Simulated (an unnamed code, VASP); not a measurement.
# PtS2 in two plane-wave programs, part 3 of 3

One calculation is typed for both programs; each brings its own data sets. How far apart do they land? The cell is taken from a series of runs on this material, whose earlier steps may have relaxed, scaled, displaced or heated it; both programs get it as it stands.

VASP 6.6.1 and the unnamed code.

So far: The starting structure; the unnamed code: zone-centre phonons, PBE, pair 1; VASP: zone-centre phonons, PBE, pair 1; Comparison.

## (5) VASP: zone-centre phonons, PBE, pair 2

Level of this step: PBE; plane waves and PAW (Pt, S) (VASP).

Second derivatives magnify differences that forces hide, and they need a tight electronic threshold.

File INCAR:

```
SYSTEM = PtS2
PREC = Accurate
ENCUT = 500
EDIFF = 1E-08
NELM = 120
ISMEAR = 1
SIGMA = 0.2
LREAL = .FALSE.
ALGO = Normal
GGA = PE
NBANDS = 17
LASPH = .TRUE.
LORBIT = 11
LWAVE = .FALSE.
LCHARG = .FALSE.
ISIF = 2
LDIPOL = .TRUE.
IDIPOL = 3
DIPOL = 0.5 0.5 0.333
LVHAR = .TRUE.
IBRION = 8
GGA_COMPAT = .FALSE.
NELMDL = -8
KPAR = 2
```

File POSCAR:

```
PtS2
1.0
    3.4852388710      0.0000000000      0.0000000000
   -1.7426194355      2.9881223465      0.0000000000
    0.0000000000      0.0000000000     30.0000000000
Pt S
1 2
Direct
    0.3202702616      0.6405405232      0.3333333333
    0.6731982026      0.3463964051      0.3799906259
    0.6731982026      0.3463964051      0.2866760407
```

File KPOINTS:

```
Automatic mesh
0
Gamma
15 15 1
0 0 0
```

Potentials, in the order of the species: Pt and S (PBE family, release 64).

The run is started by

```sh
$ mpirun -np 2 vasp_std
```

Numbers of over 12 decimals in the logs are rounded to 6 here.

What it wrote:

```text
[... set-up lines as in an earlier step ...]
 entering main loop
       N       E                     dE             d eps       ncg     rms          rms(c)
DAV:   1     0.174090486830E+03    0.17409E+03   -0.68881E+03  2176   0.888E+02
DAV:   2     0.514242033712E+01   -0.16895E+03   -0.16036E+03  3611   0.165E+02
DAV:   3    -0.143445146703E+02   -0.19487E+02   -0.19230E+02  2692   0.704E+01
DAV:   4    -0.147396666003E+02   -0.39515E+00   -0.39228E+00  2981   0.118E+01
[...]
DAV:  28    -0.136636555983E+02   -0.15474E-07   -0.88689E-11  2352   0.521E-05    0.622E-05
DAV:  29    -0.136636556326E+02   -0.34272E-07    0.33065E-11  2231   0.513E-05    0.232E-05
DAV:  30    -0.136636556396E+02   -0.69929E-08    0.22071E-10  2351   0.183E-05
   1 F= -.13663656E+02 E0= -.13662909E+02  d E =-.224069E-02
 Linear response reoptimize wavefunctions to high precision
DAV:   1    -0.136636556473E+02   -0.77455E-08    0.20940E-10  2197   0.175E-05
DAV:   2    -0.136636556473E+02    0.90949E-11    0.23836E-10  2079   0.412E-06
 Linear response DOF=           6
 Linear response progress:
[...]
RMM:  21    -0.958466359980E-01   -0.88438E-09   -0.26596E-07  3969   0.790E-05    0.228E-07
RMM:  22    -0.958466353891E-01    0.60893E-09   -0.26693E-07  3762   0.787E-05    0.124E-07
RMM:  23    -0.958466353449E-01    0.44192E-10   -0.26537E-07  3775   0.785E-05    0.599E-08
 first order change of Fermi-energy  -0.43988E+00
 force on displaced ion       2 direction 2 :  -0.000  -0.989   0.887
 Linear response progress:
  Degree of freedom:   6/  6
       N       E                     dE             d eps       ncg     rms          rms(c)
RMM:   1    -0.147610253949E+00   -0.14761E+00    0.54835E-02  5825   0.211E+00
RMM:   2    -0.140942892622E+00    0.66674E-02   -0.59355E-03  3797   0.537E-01    0.455E-01
RMM:   3    -0.155420814080E+00   -0.14478E-01   -0.36279E-02  4193   0.677E-01    0.791E-01
RMM:   4    -0.134822887704E+00    0.20598E-01   -0.11157E-02  3960   0.425E-01    0.159E-01
[...]
RMM:  19    -0.135210954341E+00    0.26139E-06    0.10358E-07  4155   0.115E-04    0.361E-06
RMM:  20    -0.135210839709E+00    0.11463E-06    0.62941E-08  4100   0.105E-04    0.169E-06
RMM:  21    -0.135210829727E+00    0.99817E-08    0.63723E-08  3971   0.896E-05    0.129E-06
 first order change of Fermi-energy  -0.76613E+00
 force on displaced ion       2 direction 3 :   0.000   0.900  -6.817
 Linear response finished
```

Hardware: 2 MPI ranks of Intel Xeon Platinum 8259CL at 2.50GHz (Skylake/Cascade Lake), shared host.

From OUTCAR (step 5):

```text
  Total        0.4795066      0.1232806     -0.1474851      0.0000000      0.0000000      0.0000000
  in kB        2.4589687      0.6321978     -0.7563217      0.0000000      0.0000000      0.0000000
  external PRESSURE =       0.7782816 kB  Pullay stress =       0.0000000 kB

 POSITION                                       TOTAL-FORCE (eV/Angst)
 -----------------------------------------------------------------------------------
      0.00000      1.91401     10.00000         0.000000     -0.013128      0.000000
      1.74262      1.03507     11.39972        -0.000000      0.006564     -0.042957
      1.74262      1.03507      8.60028        -0.000000      0.006564      0.042957
 -----------------------------------------------------------------------------------
    total drift:                               -0.000000     -0.000009      0.000049

[... 1 part as in an earlier step ...]

[... 1 further part left out ...]
```

## (6) the unnamed code: zone-centre phonons, PBE, pair 2

The same cell, functional, mesh and smearing now go to the unnamed code, which takes its cutoff from its data sets.

The cell is taken from a series of runs on this material, whose earlier steps may have relaxed, scaled, displaced or heated it; both programs get it as it stands.

File input.yaml:

```yaml
crystal:
  lattice:
    - [3.485238871, 0.0, 0.0]
    - [-1.7426194355, 2.9881223465, 0.0]
    - [0.0, 0.0, 30.0]
  atoms:
    - { symbol: Pt, position: [0.3202702616, 0.6405405232, 0.3333333333] }
    - { symbol: S, position: [0.6731982025, 0.3463964051, 0.3799906259] }
    - { symbol: S, position: [0.6731982025, 0.3463964051, 0.2866760407] }
  periodic: [true, true, false]
kpoints:
  mp_grid: { grid: [15, 15, 1] }
hamiltonian:
  xc: pbe
  pseudopotentials: { kind: paw, paw: { folder: soft_1 } }
scf:
  occupations: { method: methfessel_paxton, width: 0.2 }
output:
  eigenvalues: true
phonons:
  method: dfpt
```

The run is started by

```sh
$ dft run input.yaml --threads 4 --pin off --max-ram 16384MiB --backend cpu --events-out ev --progress --plain --runs-dir out
```

What it wrote:

```text
[...]
Crystal: 3 atoms, lattice volume = 312.430 Å³
Basis set: ecut = 420 eV, 6081 PW (Γ), exchange–correlation on 48×48×432 points (8 copies of the dense FFT grid, shifted against one another)
Bands: 19, of which v1, the nominal top of the filled ones, is band 15 counted from 1 (14 counted from 0)
Symmetry: 4 space group operations
k-points: 64 of 225 (irreducible under 2 space group operations, time reversal used)
[...]
k-point 2: bands = [... 11 lower, -7.7663, -6.6956, -5.5577, -5.0601, -4.8978, -4.2395, -1.1143, -0.1354]
  k-point 63: bands = [... 11 lower, -8.8564, -7.6581, -7.5639, -5.8831, -5.0338, -3.6167, -0.3571, 1.5316]
[...]
ASR residual: 3.789e-5 → 0.000e0 eV/Å²; symmetrization residual: 4.712e-6 eV/Å²
  ASR residual per site (eV/Å²): 3.79e-5 2.66e-5 2.66e-5
  Γ frequencies (cm⁻¹): -74.57 0.00 0.00 0.00 100.33 120.19 157.98 161.30 309.80
[...]
[key lines of the parts left out:]
SCF converged after 12 iterations
Free energy (F): -14328.151948 eV
Fermi energy:    -5.241331 eV
```

The job ended after 93 s (4 threads of Arm Neoverse V1, shared host; peak memory 1.5 GiB).

## (7) Differences

What differs besides the data sets and the points named for the pairs above, as far as they apply: the data sets hold 30 valence electrons in the unnamed code (on its PAW soft_1 files) and 22 in VASP. Total energies have different zeros and are not compared.

Compared:

```
                              quantity  unnamed  VASP  difference
frequency 4 of the sorted lists (cm⁻¹)     0.0  53.1       -53.1
```

That frequency is where the two lists differ most. Here are all the zone-centre modes by rising frequency (cm⁻¹; imaginary ones negative). Three are rigid translations and should lie at zero:

```
program                                                      modes
 unnamed   -74.6, 0.0, 0.0, 0.0, 100.3, 120.2, 158.0, 161.3, 309.8
   VASP  -63.7, -0.1, -0.1, 53.1, 98.5, 120.6, 164.2, 176.7, 308.6
```

Not compared: the zone-centre modes one by one (VASP has an acoustic mode far from zero). Where the cell holds vacuum, a pressure given here is an average over it and none of the material.

## (8) Summary of results

| Item | Value |
| --- | --- |
| difference in frequency 5 of the sorted lists (zone-centre phonons, PBE, pair 1) | -48 cm⁻¹ |
| difference in frequency 4 of the sorted lists (zone-centre phonons, PBE, pair 2) | -53 cm⁻¹ |

What this shows: The difference in frequency 5 of the sorted lists is -48 cm⁻¹ (zone-centre phonons, PBE, pair 1). The data sets hold unlike numbers of valence electrons (30 in the unnamed code and 22 in VASP), so part of the differences may come from the potentials. What causes the difference of the zone-centre phonons, PBE, pair 1 pair stays open here. What causes the difference of the zone-centre phonons, PBE, pair 2 pair stays open here. Such differences can come from data sets, numerical settings and the points named under the comparisons, not from the functional's error against experiment.

## A fault in the set-up: the dipole correction in a response run

Step 3, named below, is in an earlier part.

The input of VASP's phonon run in step 5 combines linear response (IBRION = 8) with the dipole correction (LDIPOL). VASP doesn't warn of that, but in this version the combination can spoil the modes that move atoms along the normal. The modes show it: a free slab can be moved in any direction at no cost, so three of them must be zero, yet only two lie within 10 cm⁻¹ of zero.

The rerun leaves the dipole correction out. Changes to INCAR:

```diff
-LDIPOL = .TRUE.
-IDIPOL = 3
-DIPOL = 0.5 0.5 0.333
-LVHAR = .TRUE.
-KPAR = 2
+KPAR = 16
```

KPAR shares the k points among the ranks. Before and after:

| run | LDIPOL |
| --- | --- |
| first run | on |
| rerun | off |
| finite displacements | on |

The modes in cm⁻¹, with imaginary ones negative and each column sorted, so that a row need not be the same vibration throughout:

| no. | first run | rerun | finite displacements | unnamed code, unchanged |
| --- | --- | --- | --- | --- |
| 1 | -63.7 | -62.5 | -75.2 | -74.6 |
| 2 | -0.1 | -0.1 | -0.3 | 0.0 |
| 3 | -0.1 | -0.1 | -0.1 | 0.0 |
| 4 | 53.1 | 0.1 | 0.4 | 0.0 |
| 5 | 98.5 | 98.5 | 98.4 | 100.3 |
| 6 | 120.6 | 120.6 | 119.6 | 120.2 |
| 7 | 164.2 | 160.0 | 158.1 | 158.0 |
| 8 | 176.7 | 164.2 | 161.2 | 161.3 |
| 9 | 308.6 | 308.3 | 308.3 | 309.8 |

Finite displacements (IBRION = 6) are an independent check, and do work with the dipole correction. Row by row, the rerun and that check differ most at no. 1 (-62.5 against -75.2 cm⁻¹). Where the two methods differ, the frequency stays in doubt. The first run was on 2 MPI ranks of Intel Xeon Platinum 8259CL at 2.50GHz (Skylake/Cascade Lake), shared host. The new runs used another build of VASP 6.6.1, on 16 MPI ranks of AMD EPYC (Zen 5) in a virtual machine, shared host.

Other runs of this study shared this setting, and were rerun too (modes are numbered from the lowest):

| run | quantity | first | rerun |
| --- | --- | --- | --- |
| PBE phonon run, first cell vector 3.450 Å (step 3) | mode 2 (cm⁻¹) | -47.9 | -0.3 |
|  | mode 5 (cm⁻¹) | 99.7 | 50.2 |

Row by row, the first run and the rerun differ most at no. 4 (53.1 against 0.1 cm⁻¹) and no. 8 (176.7 against 164.2 cm⁻¹). Row by row, the rerun and the unnamed code differ most at no. 1 (-62.5 against -74.6 cm⁻¹). These values supersede the first ones. Other numbers and conclusions above still rest on the first settings, and may be off too.

[Lines on the potential files, build, host, timing and source positions are cut from VASP's logs without a mark.]

[Logs are printed without paths, hosts, clocks, repeated set-up lines and the standing remarks that a program may print on its own settings, such as how far it seeks lower states.]

[Hosts, paths, dates, database ids (printed as entryN), source tags and the programs' standing remarks are cut or masked in the printed files.]

[VASP runs that did not converge can be left out without a line of their own.]
